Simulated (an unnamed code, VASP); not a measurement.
# Two plane-wave programs on GaSiP

```
Ga Si P
1.0
     3.72944    0.00000    0.00000
     0.00000    3.72944    0.00000
     0.00000    0.00000    6.56336
Ga Si P
2 2 2
Cartesian
  1.8647 0.0000 1.3488
  0.0000 1.8647 5.2146
  1.8647 0.0000 4.2563
  0.0000 1.8647 2.3070
  0.0000 0.0000 0.0000
  1.8647 1.8647 0.0000
```

Alike in both runs: task relaxation of cell and atoms; functional PBE; k mesh 6 × 6 × 4; occupations gaussian, width 0.1 eV; no spin polarisation.

```csv
,VASP,unnamed code
version,VASP 6.6.1,unnamed code
potentials or method,"VASP PAW PBE potentials, release 64 (Ga_d, Si, P), cutoff 600 eV","scalar-relativistic, plane waves, PAW"
valence electrons in the cell,44,44
```

```csv
,VASP,unnamed code,unnamed code less VASP
"gap on the k mesh at the Fermi level, each at its own relaxed structure (eV)",none,none,-
relaxed volume (Å³/atom),17.24,20.51,+3.269
relaxed length of the cell vector where the two differ most in proportion (Å),3.356,3.858,+0.5019
```

A gap of «none» marks a metal or a gap that the smearing closes. One of these differences is far larger than is usual between the two programs; its cause wasn't traced.

Noted on VASP's run: too few bands were computed for a metal, which may touch its energy and stress.

Time and hardware:

- unnamed code: 71 s of wall time on 1 thread of an Arm Neoverse V2, started by `dft run input.yaml --threads 1 --pin off --max-ram 2560MiB --backend cpu --events-out ev --progress --plain --runs-dir out`.

Each run was timed once on a shared host, so it is rough. The unnamed code's time covers its whole relaxation, of 12 steps. The unnamed code was a development build.

Checking the settings:

The output of the VASP run above holds a warning:

```
Your highest band is occupied at some k-points! Unless you are
performing a calculation for an insulator or semiconductor, without
unoccupied bands, you have included TOO FEW BANDS!! Please increase
the parameter NBANDS in file INCAR to ensure that the highest band
is unoccupied at all k-points. It is always recommended to include
a few unoccupied bands to accelerate the convergence of
molecular-dynamics runs (even for insulators or semiconductors),
since the presence of unoccupied bands improves wavefunction
prediction and helps to suppress 'band-crossings'.
```

With 26 bands the highest one wasn't always empty. A run without an empty band can't tell whether further states should be occupied, and if they should, its results are off.

So the calculation was run again with this line in the INCAR, and nothing else changed:

```
NBANDS = 37
```

The warning no longer appears.

|  | first run | second run |
| --- | --- | --- |
| relaxed volume per atom (Å³) | 17.24 | 17.27 |
| relaxed length of the first cell vector (Å) | 3.356 | 3.354 |

Here the values hardly move, which could only be known by checking.

Both runs used VASP 6.6.1, the later one in a build with local bug fixes.
